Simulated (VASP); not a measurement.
# YAs4 (Im-3m) in VASP: notebook

Runs on YAs4. Level: PBE. Tasks: single point, relaxation of cell and atoms.

All numbers are computed with VASP 6.6.1; they aren't measurements. Logs are shortened: lines on timing, memory, paths and dates and some standing lists are left out, and cuts for length are marked.

**1. The cell of the first run**

It takes space group Im-3m (No. 229, cubic). The conventional cell has a = 6.424 Å, b = 6.424 Å, c = 6.424 Å, α = 90.00°, β = 90.00°, γ = 90.00°. Within 3.7 Å of Y (site symmetry m-3m) lie 8 As at 2.78 Å. As (site symmetry -3m) has 2 Y at 2.78 Å and 6 As at 3.21 Å within 3.7 Å.

**2. Single point, PBE**

INCAR

```
PREC = Accurate
ENCUT = 520
EDIFF = 1E-6
ISMEAR = 0
SIGMA = 0.1
LREAL = False
LASPH = True
NELM = 80
ALGO = Normal
ISIF = 2
LWAVE = False
LCHARG = False
GGA = PE
NBANDS = 24
```

KPOINTS

```
regular mesh
0
Gamma
  4 4 4
```

POSCAR

```
YAs4
1.0
   -3.2120843640      3.2120843640      3.2120843640
    3.2120843640     -3.2120843640      3.2120843640
    3.2120843640      3.2120843640     -3.2120843640
Y As
1 4
Direct
    0.0000000000      0.0000000000      0.0000000000
    0.5000000000      0.5000000000      0.5000000000
    0.0000000000      0.0000000000      0.5000000000
    0.0000000000      0.5000000000      0.0000000000
    0.5000000000      0.0000000000      0.0000000000
```

Potentials or basis: VASP PAW PBE potentials, release 64 (Y_sv, As).

On the command line:

```bash
$ cat potpaw_PBE.64/Y_sv/POTCAR potpaw_PBE.64/As/POTCAR > POTCAR
$ mpirun -np 1 vasp_std > vasp.out
```

OUTCAR:

```text
PREC = Accurate
   ENCUT = 520
   EDIFF = 1E-6
   ISMEAR = 0
   LREAL = False
   LASPH = True
   NELM = 80
   ISIF = 2
   GGA = PE

 ion  position               nearest neighbor table
   1  0.000  0.000  0.000-   2 2.78   3 2.78   4 2.78   5 2.78   3 2.78   4 2.78   5 2.78   2 2.78

   2  0.500  0.500  0.500-   1 2.78   1 2.78
   3  0.000  0.000  0.500-   1 2.78   1 2.78
   4  0.000  0.500  0.000-   1 2.78   1 2.78
   5  0.500  0.000  0.000-   1 2.78   1 2.78

  LATTYP: Found a body centered cubic cell.
 ALAT       =     6.4241687280

  Lattice vectors:

 A1 = (  -3.2120843640,   3.2120843640,   3.2120843640)
 A2 = (   3.2120843640,  -3.2120843640,   3.2120843640)
 A3 = (   3.2120843640,   3.2120843640,  -3.2120843640)

Analysis of symmetry for initial positions (statically):
=====================================================================
 Subroutine PRICEL returns:
 Original cell was already a primitive cell.

 Routine SETGRP: Setting up the symmetry group for a
 body centered cubic supercell.

 Subroutine GETGRP returns: Found 48 space group operations
[... 9 lines left out ...]

 Routine SETGRP: Setting up the symmetry group for a
 body centered cubic supercell.

 Subroutine GETGRP returns: Found 48 space group operations
[... 11 lines left out ...]
                                     Primitive cell

  volume of cell :     132.5625

  direct lattice vectors                    reciprocal lattice vectors
    -3.212084364  3.212084364  3.212084364     0.000000000  0.155662163  0.155662163
     3.212084364 -3.212084364  3.212084364     0.155662163  0.000000000  0.155662163
     3.212084364  3.212084364 -3.212084364     0.155662163  0.155662163  0.000000000

  length of vectors
     5.563493317  5.563493317  5.563493317     0.220139542  0.220139542  0.220139542

  position of ions in fractional coordinates (direct lattice)
     0.000000000  0.000000000  0.000000000
     0.500000000  0.500000000  0.500000000
     0.000000000  0.000000000  0.500000000
     0.000000000  0.500000000  0.000000000
     0.500000000  0.000000000  0.000000000

  ion indices of the primitive-cell ions
   primitive index   ion index
                 1           1
                 2           2
                 3           3
                 4           4
                 5           5

----------------------------------------------------------------------------------------

 KPOINTS: regular mesh

[... 48 lines left out ...]
   ENCUT  =  520.0 eV  38.22 Ry    6.18 a.u.  10.34 10.34 10.34*2*pi/ulx,y,z
   NELM   =     80;   NELMIN=  2; NELMDL= -5     # of ELM steps
   EDIFF  = 0.1E-05   stopping-criterion for ELM
   LREAL  =      F    real-space projection
   EDIFFG = 0.1E-04   stopping-criterion for IOM
   NSW    =      0    number of steps for IOM
   IBRION =     -1    ionic relax: 0-MD 1-quasi-New 2-CG
   NFREE  =      0    steps in history (QN), initial steepest desc. (CG)
   ISIF   =      2    stress and relaxation
   ISYM   =      2    0-nonsym 1-usesym 2-fastsym
   POTIM  = 0.5000    time-step for ionic-motion
   TEBEG  =    0.0;   TEEND  =   0.0 temperature during run
   PSTRESS=    0.0 pullay stress
   NELECT =      31.0000    total number of electrons
   NUPDOWN=      -1.0000    fix difference up-down
   EMIN   =  10.00;   EMAX   =-10.00  energy-range for DOS
   EFERMI =   0.00;   METHOD = LEGACY
   ISMEAR =     0;   SIGMA  =   0.10  broadening in eV -4-tet -1-fermi 0-gaus
   EFERMI_NEDOS =   21; number of points for ismear=-14 and -15
   IALGO  =     38    algorithm
   IMIX   =      4    mixing-type and parameters
     AMIX     =   0.40;   BMIX     =  1.00
     AMIX_MAG =   1.60;   BMIX_MAG =  1.00
  volume/ion in A,a.u.               =      26.51       178.92
  Fermi-wavevector in a.u.,A,eV,Ry     =   1.008607  1.905990 13.841033  1.017287
  Thomas-Fermi vector in A             =   2.141484
   LORBIT       =      0    0 simple, 1 ext, 2 COOP (PROOUT), +10 PAW based schemes
   GGA     = PE    functional components
   LHFCALC =     F    Hartree Fock is set to
   AEXX    =    0.0000 exact exchange contribution
   IVDW    =     0    specifies the selected vdW correction
   LEPSILON=     F    determine dielectric tensor
   LRPA    =     F    only Hartree local field effects (RPA)
 non-spin polarized calculation
 Gauss-broadening in eV      SIGMA  =   0.10
  energy-cutoff  :      520.00
  volume of cell :      132.56
 maximum number of plane-waves:      3592
 NGX is ok and might be reduce to    42
   NGX = 21   NGY = 21   NGZ = 21

 number of electron      31.0000003 magnetization

 Free energy of the ion-electron system (eV)
  ---------------------------------------------------
  ext. energy  EPLUGINS =         0.00000000
  ---------------------------------------------------
  free energy    TOTEN  =       -25.21747808 eV

  energy without entropy =      -25.19189423  energy(sigma->0) =      -25.20468616

 E-fermi :   3.1573     XC(G=0):  -9.2418

 val. band max:        3.1398166182   @ k =   0.5000   0.0000   0.0000
 cond. band min:       3.1720721612   @ k =   0.2500   0.0000   0.0000
 fundamental gap:      0.0322555431
 Fermi energy:         3.1572992939

 k-point     1 :       0.0000    0.0000    0.0000
  band No.  band energies     occupation
      1     -38.6889      2.00000
      2     -18.8769      2.00000
      3     -18.8769      2.00000
      4     -18.8769      2.00000
      5      -9.0261      2.00000
      6      -6.4910      2.00000
[... 205 lines left out ...]
     23       9.0847      0.00000
     24       9.0847      0.00000

------------------------ aborting loop because EDIFF is reached ----------------------------------------

  FORCE on cell =-STRESS in cart. coord.  units (eV):
  Direction    XX          YY          ZZ          XY          YZ          ZX
  --------------------------------------------------------------------------------------
  -------------------------------------------------------------------------------------
  Total       -0.1936239     -0.1936239     -0.1936239     -0.0000000     -0.0000000      0.0000000
  in kB       -2.3401769     -2.3401769     -2.3401769     -0.0000000     -0.0000000      0.0000000
  external PRESSURE =      -2.3401769 kB  Pullay stress =       0.0000000 kB

 VOLUME and BASIS-vectors are now :
 -----------------------------------------------------------------------------
  energy-cutoff  :      520.00
  volume of cell :      132.56
      direct lattice vectors                 reciprocal lattice vectors
    -3.212084364  3.212084364  3.212084364     0.000000000  0.155662163  0.155662163
     3.212084364 -3.212084364  3.212084364     0.155662163  0.000000000  0.155662163
     3.212084364  3.212084364 -3.212084364     0.155662163  0.155662163  0.000000000

 POSITION                                       TOTAL-FORCE (eV/Angst)
 -----------------------------------------------------------------------------------
      0.00000      0.00000      0.00000         0.000000     -0.000000     -0.000000
      1.60604      1.60604      1.60604         0.000000     -0.000000     -0.000000
      1.60604      1.60604     -1.60604         0.000000      0.000000      0.000000
      1.60604     -1.60604      1.60604        -0.000000     -0.000000     -0.000000
     -1.60604      1.60604      1.60604        -0.000000      0.000000      0.000000
 -----------------------------------------------------------------------------------
    total drift:                               -0.000000     -0.000000      0.000000

  FREE ENERGIE OF THE ION-ELECTRON SYSTEM (eV)
  ---------------------------------------------------
  free  energy   TOTEN  =       -25.2174780838 eV

  energy  without entropy=      -25.1918942276  energy(sigma->0) =      -25.20468616
```

OSZICAR:

```text
N       E                     dE             d eps       ncg     rms          rms(c)
DAV:   1     0.129782288375E+03    0.12978E+03   -0.12778E+04   384   0.110E+03
DAV:   2    -0.152827723599E+02   -0.14507E+03   -0.13623E+03   472   0.209E+02
DAV:   3    -0.249717019601E+02   -0.96889E+01   -0.93228E+01   536   0.454E+01
DAV:   4    -0.255475134573E+02   -0.57581E+00   -0.57509E+00   576   0.895E+00
DAV:   5    -0.255520882753E+02   -0.45748E-02   -0.45747E-02   504   0.954E-01    0.424E+01
DAV:   6    -0.252981218541E+02    0.25397E+00   -0.18645E-01   408   0.226E+00    0.253E+01
DAV:   7    -0.252193448251E+02    0.78777E-01   -0.42310E-01   560   0.308E+00    0.161E+00
DAV:   8    -0.252173628470E+02    0.19820E-02   -0.31711E-02   464   0.101E+00    0.328E-01
DAV:   9    -0.252174170048E+02   -0.54158E-04   -0.15679E-03   592   0.190E-01    0.129E-01
DAV:  10    -0.252174710614E+02   -0.54057E-04   -0.26031E-04   496   0.882E-02    0.316E-01
DAV:  11    -0.252174715719E+02   -0.51048E-06   -0.73952E-05   448   0.519E-02    0.344E-02
DAV:  12    -0.252174794462E+02   -0.78742E-05   -0.30008E-05   576   0.289E-02    0.499E-02
DAV:  13    -0.252174783276E+02    0.11185E-05   -0.49024E-06   448   0.134E-02    0.105E-02
DAV:  14    -0.252174780838E+02    0.24386E-06   -0.98734E-07   344   0.594E-03
   1 F= -.25217478E+02 E0= -.25204686E+02  d E =-.255839E-01
```

Run time: 33 s. Hardware: 1 thread of Intel Xeon 6975P-C (Granite Rapids), shared host; peak memory 0.25 GiB.

Results:

```
Free energy : -25.2175 eV
Pressure    : -0.2 GPa
```

Levels at points of the mesh, in eV from the Fermi level:
| k point | band 11 | band 12 | band 13 | band 14 | band 15 | band 16 | band 17 | band 18 | band 19 | band 20 |
| --- | --- | --- | --- | --- | --- | --- | --- | --- | --- | --- |
| (0.00, 0.00, 0.00) | -2.82 | -2.78 | -2.78 | -2.78 | 1.09 | 1.09 | 1.75 | 1.75 | 1.75 | 2.71 |
| (0.50, 0.00, 0.00) | -2.32 | -2.28 | -1.77 | -1.35 | -1.24 | -0.21 | -0.02 | 0.11 | 2.31 | 2.57 |
| (0.50, 0.50, 0.50) | -4.57 | -3.04 | -3.04 | -3.04 | 1.46 | 1.46 | 1.46 | 2.96 | 2.96 | 2.96 |

**3. Single point, PBE**

This run uses another cell than the first one, of 28.47 Å³/atom, 1.074 times its volume.

INCAR

```
PREC = Accurate
ENCUT = 520
EDIFF = 1E-6
ISMEAR = 0
SIGMA = 0.1
LREAL = F
LASPH = T
NELM = 100
ALGO = Normal
ISIF = 2
LWAVE = F
LCHARG = T
GGA = PE
LELF = T
LVHAR = T
NBANDS = 24
```

KPOINTS is that of step 2.

Changes to POSCAR since step 2:

```diff
@@ -2,5 +2,5 @@
 1.0
-   -3.2120843640      3.2120843640      3.2120843640
-    3.2120843640     -3.2120843640      3.2120843640
-    3.2120843640      3.2120843640     -3.2120843640
+   -3.2892693400      3.2892693400      3.2892693400
+    3.2892693400     -3.2892693400      3.2892693400
+    3.2892693400      3.2892693400     -3.2892693400
 Y As
```

Potentials or basis: VASP PAW PBE potentials, release 64 (Y_sv, As).

On the command line:

```bash
$ cat potpaw_PBE.64/Y_sv/POTCAR potpaw_PBE.64/As/POTCAR > POTCAR
$ mpirun -np 1 vasp_std > vasp.out
```

OUTCAR:

```text
PREC = Accurate
   ENCUT = 520
   EDIFF = 1E-6
   ISMEAR = 0
   LREAL = F
   LASPH = T
   NELM = 100
   ISIF = 2
   GGA = PE

 ion  position               nearest neighbor table
   1  0.000  0.000  0.000-   2 2.85   3 2.85   4 2.85   5 2.85   3 2.85   4 2.85   5 2.85   2 2.85

   2  0.500  0.500  0.500-   1 2.85   1 2.85
   3  0.000  0.000  0.500-   1 2.85   1 2.85
   4  0.000  0.500  0.000-   1 2.85   1 2.85
   5  0.500  0.000  0.000-   1 2.85   1 2.85

  LATTYP: Found a body centered cubic cell.
 ALAT       =     6.5785386800

  Lattice vectors:

 A1 = (  -3.2892693400,   3.2892693400,   3.2892693400)
 A2 = (   3.2892693400,  -3.2892693400,   3.2892693400)
 A3 = (   3.2892693400,   3.2892693400,  -3.2892693400)

Analysis of symmetry for initial positions (statically):
=====================================================================
 Subroutine PRICEL returns:
 Original cell was already a primitive cell.

 Routine SETGRP: Setting up the symmetry group for a
 body centered cubic supercell.

 Subroutine GETGRP returns: Found 48 space group operations
[... 9 lines left out ...]

 Routine SETGRP: Setting up the symmetry group for a
 body centered cubic supercell.

 Subroutine GETGRP returns: Found 48 space group operations
[... 11 lines left out ...]
                                     Primitive cell

  volume of cell :     142.3503

  direct lattice vectors                    reciprocal lattice vectors
    -3.289269340  3.289269340  3.289269340     0.000000000  0.152009443  0.152009443
     3.289269340 -3.289269340  3.289269340     0.152009443  0.000000000  0.152009443
     3.289269340  3.289269340 -3.289269340     0.152009443  0.152009443  0.000000000

  length of vectors
     5.697181617  5.697181617  5.697181617     0.214973816  0.214973816  0.214973816
[... 83 lines left out ...]
   EMIN   =  10.00;   EMAX   =-10.00  energy-range for DOS
   EFERMI =   0.00;   METHOD = LEGACY
   ISMEAR =     0;   SIGMA  =   0.10  broadening in eV -4-tet -1-fermi 0-gaus
   EFERMI_NEDOS =   21; number of points for ismear=-14 and -15
   IALGO  =     38    algorithm
   IMIX   =      4    mixing-type and parameters
     AMIX     =   0.40;   BMIX     =  1.00
     AMIX_MAG =   1.60;   BMIX_MAG =  1.00
  volume/ion in A,a.u.               =      28.47       192.13
  Fermi-wavevector in a.u.,A,eV,Ry     =   0.984939  1.861265 13.199075  0.970105
  Thomas-Fermi vector in A             =   2.116209
   LORBIT       =      0    0 simple, 1 ext, 2 COOP (PROOUT), +10 PAW based schemes
   GGA     = PE    functional components
   LHFCALC =     F    Hartree Fock is set to
   AEXX    =    0.0000 exact exchange contribution
   IVDW    =     0    specifies the selected vdW correction
   LEPSILON=     F    determine dielectric tensor
   LRPA    =     F    only Hartree local field effects (RPA)
 non-spin polarized calculation
 Gauss-broadening in eV      SIGMA  =   0.10
  energy-cutoff  :      520.00
  volume of cell :      142.35
 maximum number of plane-waves:      3884
   NGX = 21   NGY = 21   NGZ = 21

 number of electron      30.9999994 magnetization

 Free energy of the ion-electron system (eV)
  ---------------------------------------------------
  ext. energy  EPLUGINS =         0.00000000
  ---------------------------------------------------
  free energy    TOTEN  =       -25.09217146 eV

  energy without entropy =      -25.06391262  energy(sigma->0) =      -25.07804204

 E-fermi :   2.6230     XC(G=0):  -8.9510

 val. band max:        2.2923914433   @ k =   0.5000   0.0000   0.0000
 cond. band min:       2.6239281241   @ k =   0.5000   0.0000   0.0000
 fundamental gap:      0.3315366808
 Fermi energy:         2.6230054435

 k-point     1 :       0.0000    0.0000    0.0000
  band No.  band energies     occupation
      1     -39.4718      2.00000
      2     -19.5901      2.00000
      3     -19.5901      2.00000
      4     -19.5901      2.00000
      5      -9.2270      2.00000
      6      -6.9702      2.00000
[... 205 lines left out ...]
     23       8.4918      0.00000
     24       8.4918      0.00000

------------------------ aborting loop because EDIFF is reached ----------------------------------------

  FORCE on cell =-STRESS in cart. coord.  units (eV):
  Direction    XX          YY          ZZ          XY          YZ          ZX
  --------------------------------------------------------------------------------------
  -------------------------------------------------------------------------------------
  Total       -3.2404574     -3.2404574     -3.2404574      0.0000000     -0.0000000      0.0000000
  in kB      -36.4719176    -36.4719176    -36.4719176      0.0000000     -0.0000000      0.0000000
  external PRESSURE =     -36.4719176 kB  Pullay stress =       0.0000000 kB

 VOLUME and BASIS-vectors are now :
 -----------------------------------------------------------------------------
  energy-cutoff  :      520.00
  volume of cell :      142.35
      direct lattice vectors                 reciprocal lattice vectors
    -3.289269340  3.289269340  3.289269340     0.000000000  0.152009443  0.152009443
     3.289269340 -3.289269340  3.289269340     0.152009443  0.000000000  0.152009443
     3.289269340  3.289269340 -3.289269340     0.152009443  0.152009443  0.000000000

 POSITION                                       TOTAL-FORCE (eV/Angst)
 -----------------------------------------------------------------------------------
      0.00000      0.00000      0.00000         0.000000      0.000000     -0.000000
      1.64463      1.64463      1.64463        -0.000000      0.000000      0.000000
      1.64463      1.64463     -1.64463        -0.000000      0.000000     -0.000000
      1.64463     -1.64463      1.64463        -0.000000      0.000000      0.000000
     -1.64463      1.64463      1.64463         0.000000     -0.000000     -0.000000
 -----------------------------------------------------------------------------------
    total drift:                               -0.000000     -0.000000      0.000000

  FREE ENERGIE OF THE ION-ELECTRON SYSTEM (eV)
  ---------------------------------------------------
  free  energy   TOTEN  =       -25.0921714585 eV

  energy  without entropy=      -25.0639126196  energy(sigma->0) =      -25.07804204
```

stdout:

```text
POSCAR found type information on POSCAR Y As
 POSCAR found :  2 types and       5 ions
 scaLAPACK will be used
 LDA part: xc-table for (Slater+PW92), standard interpolation
 POSCAR, INCAR and KPOINTS ok, starting setup
 FFT: planning ... GRIDC
 FFT: planning ... GRID_SOFT
 FFT: planning ... GRID
 WAVECAR not read
 entering main loop
```

Run time: 34 s. Hardware: 1 thread of Intel Xeon 6975P-C (Granite Rapids), shared host; peak memory 0.25 GiB.

What came out:

| Item | Value |
| --- | --- |
| Free energy | -25.0922 eV |
| Pressure | -3.6 GPa |

**4. Relaxation of cell and atoms, PBE**

This run uses another cell than the first one, of 28.47 Å³/atom, 1.074 times its volume.

INCAR

```
ALGO = Normal
EDIFF = 1E-6
EDIFFG = -0.04
ENCUT = 600
GGA = PE
IBRION = 2
ISIF = 3
ISMEAR = 0
LASPH = T
LCHARG = F
LREAL = F
LWAVE = F
NELM = 80
NSW = 90
PREC = Accurate
SIGMA = 0.1
```

KPOINTS

```
k-points
0
Gamma
  4 4 4
```

POSCAR is that of step 3.

On the command line:

```bash
$ cat potpaw_PBE.64/Y_sv/POTCAR potpaw_PBE.64/As/POTCAR > POTCAR
$ mpirun -np 1 vasp_std > vasp.out
```

Wall time 81 s (1 thread of Intel Xeon 6975P-C (Granite Rapids), shared host); peak memory 0.35 GiB.

It converged, with:

- Free energy: -25.1759 eV
- Relaxed volume: 26.44 Å³/atom
- Relaxed cell: a = 5.558 Å, b = 5.558 Å, c = 5.558 Å, α = 109.47°, β = 109.47°, γ = 109.47°
- Space group after relaxing (to 0.05 Å): Im-3m (No. 229)
- Energy gained by relaxing: 24.1 meV/atom
- Ionic steps: 3
- Pressure after relaxing: 0.0 GPa

Step by step:
```csv
step,energy change (eV),largest force (eV/Å),pressure (GPa),volume (Å³)
1,0.0000,0.0000,-3.56,142.35
2,-0.1116,0.0000,1.13,129.71
3,-0.1203,0.0000,0.01,132.20
```

Final structure:
```cif
data_structure
_symmetry_space_group_name_H-M 'P 1'
_symmetry_Int_Tables_number 1
_cell_length_a 5.5584
_cell_length_b 5.5584
_cell_length_c 5.5584
_cell_angle_alpha 109.471
_cell_angle_beta 109.471
_cell_angle_gamma 109.471
_cell_volume 132.20
loop_
_atom_site_label
_atom_site_type_symbol
_atom_site_fract_x
_atom_site_fract_y
_atom_site_fract_z
_atom_site_occupancy
Y1 Y 0.00000 0.00000 0.00000 1
As1 As 0.50000 0.50000 0.50000 1
As2 As 0.00000 0.00000 0.50000 1
As3 As 0.00000 0.50000 0.00000 1
As4 As 0.50000 0.00000 0.00000 1
```

Levels at points of the mesh, in eV from the Fermi level:
| k point | band 13 | band 14 | band 15 | band 16 | band 17 | band 18 |
| --- | --- | --- | --- | --- | --- | --- |
| (0.00, 0.00, 0.00) | -2.79 | -2.79 | 1.08 | 1.08 | 1.75 | 1.75 |
| (0.50, 0.00, 0.00) | -1.79 | -1.37 | -1.25 | -0.21 | -0.03 | 0.10 |
| (0.50, 0.50, 0.50) | -3.06 | -3.06 | 1.46 | 1.46 | 1.46 | 2.95 |

Caveat: the bands computed are all filled at some k points, so no gap is given.

**5. The runs side by side**

```tsv
task	cell	cutoff (eV)	gap on the mesh (eV)	pressure (GPa)
single point	a = 5.563 Å, angles 109.5°, 5 atoms	520	none	-0.2
single point	a = 5.697 Å, angles 109.5°, 5 atoms	520	none	-3.6
relaxation of cell and atoms	relaxed from a = 5.697 Å, angles 109.5°, 5 atoms	600	-	0.0
```

Alike in all rows: level PBE; potentials or basis VASP PAW PBE potentials, release 64 (Y_sv, As); no spin polarisation; k mesh 4 × 4 × 4; smearing gaussian 0.1 eV.

Caveats: the bands computed are all filled at some k points, so no gap is given (some runs).

Absolute energies hang on the potentials; compare differences alone.

Follow-up:

The output of one of the VASP runs behind these results (YAs4, PBE, 4×4×4 mesh) holds a warning:

```
Your highest band is occupied at some k-points! Unless you are
performing a calculation for an insulator or semiconductor, without
unoccupied bands, you have included TOO FEW BANDS!! Please increase
the parameter NBANDS in file INCAR to ensure that the highest band
is unoccupied at all k-points. It is always recommended to include
a few unoccupied bands to accelerate the convergence of
molecular-dynamics runs (even for insulators or semiconductors),
since the presence of unoccupied bands improves wavefunction
prediction and helps to suppress 'band-crossings'.
```

With 19 bands the highest one wasn't always empty. A run without an empty band can't tell whether further states should be occupied, and if they should, its results are off.

So the calculation was run again with this line in the INCAR, and nothing else changed:

```
NBANDS = 27
```

The warning no longer appears.

|  | first run | second run |
| --- | --- | --- |
| energy per atom, σ → 0 (eV) | -5.0325 | -5.0412 |
| relaxed volume per atom (Å³) | 26.44 | 26.39 |
| relaxed length of the first cell vector (Å) | 5.558 | 5.555 |

With the change the energy per atom falls by 0.0087 eV. As far as this setting goes, the second run's values are the better ones. The other settings and the input cell are as before, and weren't tested.

Both runs used VASP 6.6.1, the later one in a build with local bug fixes that don't change this comparison. The second took 85 s on one core of an Intel Xeon 6975P-C, on a shared host.
